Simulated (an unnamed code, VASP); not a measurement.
# Cross-check of GaP between VASP and the unnamed code, part 2 of 3

Aim: how closely do two programs agree when they are given the same cell, functional and k mesh? The cell is taken from a series of runs on this material, whose earlier steps may have relaxed, scaled, displaced or heated it; both programs get it as it stands.

VASP 6.6.1 and the unnamed code.

So far: The structure; VASP: zone-centre phonons, LDA, pair 1.

## (3) the unnamed code: zone-centre phonons, LDA, pair 1

Level of this step: the unnamed code beside VASP: Kohn-Sham DFT, plane waves, LDA (unnamed code).

The unnamed code runs on its PAW soft_1 files.

The same cell, functional (in two slightly different forms) and mesh now go to the unnamed code, which takes its cutoff from its data sets.

input.yaml

```yaml
crystal:
  lattice:
    - [3.903117133, 0.0, 0.0]
    - [-1.9515585665, 3.3139201874, 0.0]
    - [0.0, 0.0, 24.6]
  atoms:
    - { symbol: Ga, position: [0.3322440894, 0.6644881789, 0.412570443] }
    - { symbol: P, position: [0.6677559106, 0.3355118211, 0.4004376871] }
  periodic: [true, true, false]
kpoints:
  mp_grid: { grid: [9, 9, 1] }
hamiltonian:
  xc: lda
  pseudopotentials: { kind: paw, paw: { folder: soft_1 }, xc_functional: pbe }
scf:
  occupations: { method: fixed }
output:
  eigenvalues: true
phonons:
  method: dfpt
```

Run with:

```
$ dft run input.yaml --threads 4 --pin off --max-ram 16384MiB --backend cpu --events-out ev --progress --plain --runs-dir out
```

Numbers of over 12 decimals in the logs are rounded to 6 here.

The log of the run:

```text
zone centre: on kpoints.mp_grid the ground state, and the responses unless they are solved on pairs of k-points, stand on 25 of the mesh's 81 k-points, reduced under 2 symmetry operations, with k and −k counted as one. Each operation leaves every solved displacement unchanged or reverses it
Engine: dft, aarch64-unknown-linux-gnu
Pseudopotentials: kind: paw
Pseudopotential: Ga, paw, valence charge 13, recommended cutoff 420 eV (normal), soft_1/Ga.paw
Pseudopotential: P, paw, valence charge 5, recommended cutoff 420 eV (normal), soft_1/P.paw
Functional definition: SPW92
  exchange = slater_x
  correlation = pw_c
Crystal: 2 atoms, lattice volume = 318.192 Å³
Basis set: ecut = 420 eV, 6279 PW (Γ), exchange–correlation on 54×54×360 points (8 copies of the dense FFT grid, shifted against one another)
Bands: 13, of which v1, the nominal top of the filled ones, is band 9 counted from 1 (8 counted from 0)
Symmetry: 2 space group operations
k-points: 25 of 81 (time reversal used)
Non-local potential: Ga, projectors of the file, l = 0: 2, l = 1: 2, l = 2: 3, l = 3: 1
Non-local potential: P, projectors of the file, l = 0: 2, l = 1: 2, l = 2: 1
PAW form: soft (Blöchl's): semilocal exchange-correlation on the pseudo side does not see the compensation charge
PAW frozen core: Ga, regenerated for the run's functional, and the local potential with it (the file was generated under x = pbe(κ = 0.804, μ = 0.219515), c = pbe(β = 0.066725))
PAW frozen core: P, regenerated for the run's functional, and the local potential with it (the file was generated under x = pbe(κ = 0.804, μ = 0.219515), c = pbe(β = 0.066725))
PAW one-centre angular grid: Ga, 590 points (default); XC on 64 Gauss nodes
PAW one-centre angular grid: P, 110 points (default); XC on 64 Gauss nodes
Initial density: superposition of atomic densities (neutral atoms: chi_scale 0, normalization atom)
Initial wavefunctions: pseudopotential atomic-orbital guess
Functional: x = slater, c = lda
SCF iter   1: F=—  HF=-4433.098666 eV  |F-HF|=—  |Δ(HF+E_count)|=         —  Δρ=1.74e-2  dr2=1.55e0  ethr=3.10e-3  ⟨swp⟩=7.7  Hψ=2242  notcnv=0  defer=44
preconditioner: auto → none  [insulator: Δε(μ)=1.788 eV  Ē_g=14.605 eV  n_scr=12 (ndim 8)  ℏωp=8.8 eV  f_vac=0.781  ε∞_Penn≈1.4]
SCF iter   2: F=—  HF=-4432.727451 eV  |F-HF|=—  |Δ(HF+E_count)|=   3.71e-1  Δρ=8.93e-3  dr2=4.81e-1  ethr=3.10e-3  ⟨swp⟩=4.5  Hψ=1026  notcnv=0  defer=49
SCF iter   3: F=—  HF=-4432.653405 eV  |F-HF|=—  |Δ(HF+E_count)|=   7.40e-2  Δρ=4.57e-3  dr2=1.55e-1  ethr=2.67e-3  ⟨swp⟩=4.3  Hψ=859  notcnv=0  defer=51
SCF iter   4: F=—  HF=-4432.625374 eV  |F-HF|=—  |Δ(HF+E_count)|=   2.80e-2  Δρ=2.20e-3  dr2=1.26e-2  ethr=8.58e-4  ⟨swp⟩=3.1  Hψ=675  notcnv=0  defer=50
SCF iter   5: F=—  HF=-4432.622461 eV  |F-HF|=—  |Δ(HF+E_count)|=   2.91e-3  Δρ=8.64e-4  dr2=1.27e-3  ethr=7.00e-5  ⟨swp⟩=3.1  Hψ=707  notcnv=0  defer=50
SCF iter   6: F=—  HF=-4432.622439 eV  |F-HF|=—  |Δ(HF+E_count)|=   2.27e-5  Δρ=1.89e-4  dr2=3.65e-5  ethr=7.05e-6  ⟨swp⟩=3.4  Hψ=684  notcnv=0  defer=50
SCF iter   7: F=—  HF=-4432.622453 eV  |F-HF|=—  |Δ(HF+E_count)|=   1.44e-5  Δρ=2.70e-5  dr2=3.28e-6  ethr=2.03e-7  ⟨swp⟩=2.7  Hψ=611  notcnv=0  defer=50
SCF iter   8: F=—  HF=-4432.622453 eV  |F-HF|=—  |Δ(HF+E_count)|=   2.12e-7  Δρ=3.18e-6  dr2=2.33e-8  ethr=1.82e-8  ⟨swp⟩=2.6  Hψ=475  notcnv=0  defer=48
SCF iter   9: F=—  HF=-4432.622457 eV  |F-HF|=—  |Δ(HF+E_count)|=   4.46e-6  Δρ=6.80e-7  dr2=1.03e-9  ethr=1.30e-10  ⟨swp⟩=3.6  Hψ=742  notcnv=0  defer=45
SCF iter  10: F=-4432.622457 eV  HF=-4432.622457 eV  |F-HF|=1.91e-11  |Δ(HF+E_count)|=  3.46e-11  Δρ=1.15e-7  dr2=4.68e-11  ethr=1.00e-12  ⟨swp⟩=21.6  Hψ=3565  notcnv=0
SCF 1 converged in 10 iterations: F = -4432.622457 eV  dr2 = 4.68e-11
  greatest PAW one-centre occupation: 0.995 electrons in one spin orbital (limit 2), on the Ga atom at site 0 (counted from 0), in its partial waves of l = 2
DFPT response loops at Γ: preconditioner auto → none (the input reference at scf.mixing.eps_inf says where Resta's filter doesn't serve); β = 0.50; Broyden in place of MSR1
SCF converged after 10 iterations
Free energy (F): -4432.622457 eV
Harris-Foulkes:  -4432.622457 eV  (|F-HF|=1.91e-11)
Internal energy: -4432.622457 eV  (E = F + TS)
E sigma→0 (E₀):  -4432.622457 eV
Fermi energy:    -5.550640 eV
--- Per-component energies (eV) ---
  E_band       = -282.881359
  E_kinetic    = 179.601614
  E_local      = -14196.253967  (includes V_loc(G=0)·N_el)
  E_nonlocal   = -58.329851
  E_hartree    = 7162.162495
  E_xc         = -134.178354
  E_vxc        = -116.234316  (∫ρ·V_xc dr)
  E_paw        = -2443.511802  (= ΣΔE_a)
  E_vpaw       = -415.989928  (= ΣTr[D̂ρ^β])
  E_aug_tail   = -0.000222  (compensation charges beyond the density's cutoff)
  E_ewald      = 5056.041797
  E_core_change = 1.845833  (= ΣΔE_core)
  E_smearing   = -0.000000  (= −TS)
  E_closure    = 0.000000  (closes the sum)
  Σ components = -4432.622457   (vs F -4432.622457, Δ=0.00e0)
--- Band table (eV; the first three rows and the last of 25) ---
  k-point 0: bands = [... 5 lower, -16.7738, -7.9008, -6.2327, -6.0658, -4.0225, -1.5865 (-1.5866°), -0.9100, -0.7947]
  k-point 1: bands = [... 5 lower, -16.6426, -7.8333, -7.1611, -6.4885, -3.1910, -1.4851 (-1.4851°), -0.7945, -0.3779]
  k-point 2: bands = [... 5 lower, -16.2566, -9.0731, -7.2707, -7.0141, -2.9877, -1.4324 (-1.4323°), -0.1588, 0.3692]
  k-point 24: bands = [... 5 lower, -15.3982, -11.0662, -8.4808, -6.3616, -2.5739, -0.6713, 0.0914, 0.7428]
  ° read free of the cell's end (the report's vacuum.weakly_bound_levels)
--- Phonons (Γ-DFPT): 6 representative perturbations + reference, on 25 of 81 k-points (Σ response iterations 25) ---
  k mesh reduced under 2 symmetry operations, with k and −k counted as one. Each operation leaves every solved displacement unchanged or reverses it
  ASR residual: 1.722e-4 → 0.000e0 eV/Å²; symmetrization residual: 2.450e-6 eV/Å²
  ASR residual per site (eV/Å²): 1.43e-4 1.72e-4
  Γ frequencies (cm⁻¹): 0.00 0.00 0.00 104.22 421.64 426.23
  non-analytic LO–TO correction: not included (Born effective charges unavailable; polar crystals: no LO–TO splitting at Γ)
```

Elapsed: 18 s, on 4 threads of Arm Neoverse V2, shared host; peak memory 0.75 GiB.

In the SCF lines HF is the Harris–Foulkes energy and dr2 the Hartree energy of the density residual, in eV; the loop may stop once dr2 is under the threshold and the program's other checks hold. Hψ counts applications of the Hamiltonian.

## (4) Differences

Known differences besides the potentials themselves: the two LDA forms differ slightly; fixed occupations in the unnamed code, narrow Gaussian smearing in VASP; the unnamed code cuts the interaction across the vacuum, VASP repeats the sheet with a dipole correction (LDIPOL); the cutoff is 420 eV in the unnamed code and 500 eV in VASP; VASP's log shows a relativistic correction to its local exchange, the unnamed code's none. Total energies have different zeros and are not compared.

Both answers:

| quantity | unnamed code | VASP | difference |
| --- | --- | --- | --- |
| frequency 1 of the sorted lists (cm⁻¹) | 0.0 | -129.5 | +129.5 |

That frequency is where the two lists differ most. Here are all the zone-centre modes by rising frequency (cm⁻¹; imaginary ones negative). Three are rigid translations and should lie at zero:

| program | modes |
| --- | --- |
| unnamed code | 0.0, 0.0, 0.0, 104.2, 421.6, 426.2 |
| VASP | -129.5, -0.6, -0.1, 157.7, 420.8, 425.7 |

Not compared: the zone-centre modes one by one (VASP has an acoustic mode far from zero). Where the cell holds vacuum, a pressure given here is an average over it and none of the material.

## (5) VASP: zone-centre phonons, LDA, pair 2

Second derivatives magnify differences that forces hide, and they need a tight electronic threshold.

INCAR

```
SYSTEM = GaP
PREC = Accurate
ENCUT = 500
EDIFF = 1E-08
NELM = 120
ISMEAR = 0
SIGMA = 0.01
LREAL = .FALSE.
ALGO = Normal
GGA = CA
NBANDS = 15
LORBIT = 11
LWAVE = .FALSE.
LCHARG = .FALSE.
ISIF = 2
LDIPOL = .TRUE.
IDIPOL = 3
DIPOL = 0.5 0.5 0.407
LVHAR = .TRUE.
IBRION = 8
LASPH = .TRUE.
GGA_COMPAT = .FALSE.
EFERMI = MIDGAP
NELMDL = -8
KPAR = 2
```

POSCAR

```
GaP
1.0
    3.8265854245      0.0000000000      0.0000000000
   -1.9132927123      3.3801985912      0.0000000000
    0.0000000000      0.0000000000     24.6000000000
Ga P
1 1
Direct
    0.3343800679      0.6687601358      0.4125712688
    0.6656199321      0.3312398642      0.4004368613
```

KPOINTS

```
Automatic mesh
0
Gamma
9 9 1
0 0 0
```

PAW data sets: Ga_d and P (LDA family, release 64).

Run with:

```
$ mpirun -np 2 vasp_std
```

The log of the run:

```text
[... set-up lines as in an earlier step ...]
 entering main loop
       N       E                     dE             d eps       ncg     rms          rms(c)
DAV:   1     0.799660252498E+02    0.79966E+02   -0.71162E+03   886   0.858E+02
DAV:   2    -0.119561121626E+01   -0.81162E+02   -0.77070E+02   927   0.176E+02
DAV:   3    -0.945627199351E+01   -0.82607E+01   -0.82090E+01   967   0.577E+01
DAV:   4    -0.983345501113E+01   -0.37718E+00   -0.37686E+00  1092   0.139E+01
[...]
DAV:  28    -0.930449356219E+01   -0.28863E-07   -0.49188E-10   746   0.140E-04    0.469E-05
DAV:  29    -0.930449358105E+01   -0.18861E-07   -0.30618E-10   683   0.129E-04    0.362E-05
DAV:  30    -0.930449358231E+01   -0.12587E-08   -0.46619E-12   781   0.894E-05
   1 F= -.93044936E+01 E0= -.93044936E+01  d E =0.000000E+00
 Linear response reoptimize wavefunctions to high precision
DAV:   1    -0.930449358531E+01   -0.30041E-08    0.12363E-11   767   0.503E-05
DAV:   2    -0.930449358531E+01    0.36380E-11    0.71940E-11   732   0.270E-05
 Linear response DOF=           6
 Linear response progress:
[...]
RMM:  12    -0.487852199767E-01    0.39210E-07    0.44746E-10  1585   0.913E-05    0.103E-05
RMM:  13    -0.487852534361E-01   -0.33459E-07   -0.44378E-10  1571   0.533E-05    0.297E-06
RMM:  14    -0.487852561874E-01   -0.27513E-08   -0.15919E-10  1495   0.338E-05    0.192E-06
 first order change of Fermi-energy  -0.12965E-01
 force on displaced ion       2 direction 2 :   0.000 -14.007  -0.048
 Linear response progress:
  Degree of freedom:   6/  6
       N       E                     dE             d eps       ncg     rms          rms(c)
RMM:   1    -0.626925963458E-01   -0.62693E-01    0.76733E-04  1599   0.113E+00
RMM:   2    -0.620770325843E-01    0.61556E-03   -0.29726E-03  1454   0.335E-01    0.728E-02
RMM:   3    -0.616602373195E-01    0.41680E-03   -0.87912E-04  1543   0.144E-01    0.405E-02
RMM:   4    -0.617225115801E-01   -0.62274E-04   -0.93865E-05  1586   0.545E-02    0.235E-02
[...]
RMM:  21    -0.620803505741E-01   -0.33947E-07   -0.57273E-11  1481   0.139E-05    0.478E-07
RMM:  22    -0.620803744287E-01   -0.23855E-07   -0.47039E-11  1361   0.130E-05    0.191E-07
RMM:  23    -0.620803794594E-01   -0.50306E-08   -0.16250E-10  1343   0.127E-05    0.897E-08
 first order change of Fermi-energy  -0.36874E+00
 force on displaced ion       2 direction 3 :   0.000  -0.046  -2.787
 Linear response finished
```

Parts of OUTCAR (step 5):

```text
  Total       -0.3421146     -1.0825534     -0.0043237      0.0000000      0.0001455     -0.0000000
  in kB       -1.7226359     -5.4509369     -0.0217712      0.0000000      0.0007327     -0.0000000
  external PRESSURE =      -2.3984480 kB  Pullay stress =       0.0000000 kB

 POSITION                                       TOTAL-FORCE (eV/Angst)
 -----------------------------------------------------------------------------------
     -0.00000      2.26054     10.14925        -0.000000      0.000638      0.001268
      1.91329      1.11966      9.85075         0.000000     -0.000638     -0.001268
 -----------------------------------------------------------------------------------
    total drift:                               -0.000000      0.000876      0.000132

[... 1 part as in an earlier step ...]

[... 1 further part left out ...]
```

## (6) the unnamed code: zone-centre phonons, LDA, pair 2

The same cell, functional (in two slightly different forms) and mesh now go to the unnamed code, which takes its cutoff from its data sets.

The cell is taken from a series of runs on this material, whose earlier steps may have relaxed, scaled, displaced or heated it; both programs get it as it stands.

input.yaml, the sections that differ from step 3:

```yaml
crystal:
  lattice:
    - [3.8265854245, 0.0, 0.0]
    - [-1.9132927123, 3.3801985912, 0.0]
    - [0.0, 0.0, 24.6]
  atoms:
    - { symbol: Ga, position: [0.3343800679, 0.6687601358, 0.4125712688] }
    - { symbol: P, position: [0.6656199321, 0.3312398642, 0.4004368613] }
  periodic: [true, true, false]
# kpoints, hamiltonian, scf, output, phonons: as in step 3
```

Run with:

```
$ dft run input.yaml --threads 4 --pin off --max-ram 16384MiB --backend cpu --events-out ev --progress --plain --runs-dir out
```

The log of the run:

```text
[...]
Crystal: 2 atoms, lattice volume = 318.192 Å³
Basis set: ecut = 420 eV, 6275 PW (Γ), exchange–correlation on 54×54×360 points (8 copies of the dense FFT grid, shifted against one another)
Bands: 13, of which v1, the nominal top of the filled ones, is band 9 counted from 1 (8 counted from 0)
Symmetry: 2 space group operations
k-points: 25 of 81 (time reversal used)
[...]
k-point 2: bands = [... 5 lower, -16.2824, -9.2224, -7.2930, -6.7964, -2.7008, -1.4654 (-1.4654°), -0.2393, 0.2543]
  k-point 24: bands = [... 5 lower, -15.3396, -11.0658, -8.5260, -6.3170, -2.5745, -0.9593, -0.1643, 0.7190]
  ° read free of the cell's end (the report's vacuum.weakly_bound_levels)
[...]
ASR residual: 1.735e-4 → 0.000e0 eV/Å²; symmetrization residual: 2.093e-6 eV/Å²
  ASR residual per site (eV/Å²): 1.74e-4 1.11e-4
  Γ frequencies (cm⁻¹): 0.00 0.00 0.00 104.24 421.88 425.99
[...]
[key lines of the parts left out:]
SCF converged after 10 iterations
Free energy (F): -4432.622395 eV
Fermi energy:    -5.550622 eV
```

It took 19 s on 4 threads of Arm Neoverse V2, shared host; peak memory 0.76 GiB.

## (7) Side by side

Compared:

| quantity | unnamed code | VASP | difference |
| --- | --- | --- | --- |
| frequency 1 of the sorted lists (cm⁻¹) | 0.0 | -129.6 | +129.6 |

That frequency is where the two lists differ most. Here are all the zone-centre modes by rising frequency (cm⁻¹; imaginary ones negative). Three are rigid translations and should lie at zero:

| program | modes |
| --- | --- |
| unnamed code | 0.0, 0.0, 0.0, 104.2, 421.9, 426.0 |
| VASP | -129.6, -0.5, 0.0, 157.7, 421.1, 425.5 |

Not compared: the zone-centre modes one by one (VASP has an acoustic mode far from zero). Where the cell holds vacuum, a pressure given here is an average over it and none of the material.

## Correction: the dipole correction in a response run

The input of VASP's phonon run in step 5 combines linear response (IBRION = 8) with the dipole correction (LDIPOL). VASP doesn't warn of that, but in this version the combination can spoil the modes that move atoms along the normal. The modes show it: a free slab can be moved in any direction at no cost, so three of them must be zero, yet only two lie within 10 cm⁻¹ of zero.

The rerun leaves the dipole correction out. Changes to INCAR:

```diff
-LDIPOL = .TRUE.
-IDIPOL = 3
-DIPOL = 0.5 0.5 0.407
-LVHAR = .TRUE.
-KPAR = 2
+KPAR = 4
```

KPAR shares the k points among the ranks. The runs of the test:

| run | LDIPOL |
| --- | --- |
| first run | on |
| rerun | off |
| finite displacements | on |

The modes in cm⁻¹, with imaginary ones negative and each column sorted, so that a row need not be the same vibration throughout:

| no. | first run | rerun | finite displacements | unnamed code, unchanged |
| --- | --- | --- | --- | --- |
| 1 | -129.6 | -1.1 | -1.1 | 0.0 |
| 2 | -0.5 | -0.5 | -0.2 | 0.0 |
| 3 | 0.0 | 0.0 | -0.1 | 0.0 |
| 4 | 157.7 | 103.0 | 103.5 | 104.2 |
| 5 | 421.1 | 421.1 | 421.3 | 421.9 |
| 6 | 425.5 | 425.5 | 425.5 | 426.0 |

Finite displacements (IBRION = 6) are an independent check, and do work with the dipole correction. Row by row, the rerun and that check differ by at most 0.5 cm⁻¹. The first run was on 2 MPI ranks of Intel Xeon 6975P-C (Granite Rapids), shared host. The new runs used another build of VASP 6.6.1, on 4 MPI ranks of AMD EPYC (Zen 4) in a virtual machine, shared host.

Other runs of this study shared this setting, and were rerun too (modes are numbered from the lowest):

| run | quantity | first | rerun |
| --- | --- | --- | --- |
| LDA phonon run, first cell vector 3.903 Å | mode 1 (cm⁻¹) | -129.5 | -0.9 |
|  | mode 4 (cm⁻¹) | 157.7 | 103.1 |

Row by row, the first run and the rerun differ most at no. 1 (-129.6 against -1.1 cm⁻¹) and no. 4 (157.7 against 103.0 cm⁻¹). Row by row, the rerun and the unnamed code differ by at most 1.2 cm⁻¹. The new values replace the first ones. The other numbers above are still those of the first settings.

(Part 2 of 3 ends here.)

[Lines on the potential files, build, host, timing and source positions are cut from VASP's logs without a mark.]

[Logs are printed without paths, hosts, clocks, repeated set-up lines and the standing remarks that a program may print on its own settings, such as how far it seeks lower states.]

[Hosts, paths, dates, database ids (printed as entryN), source tags and the programs' standing remarks are cut or masked in the printed files.]

[VASP runs that did not converge can be left out without a line of their own.]
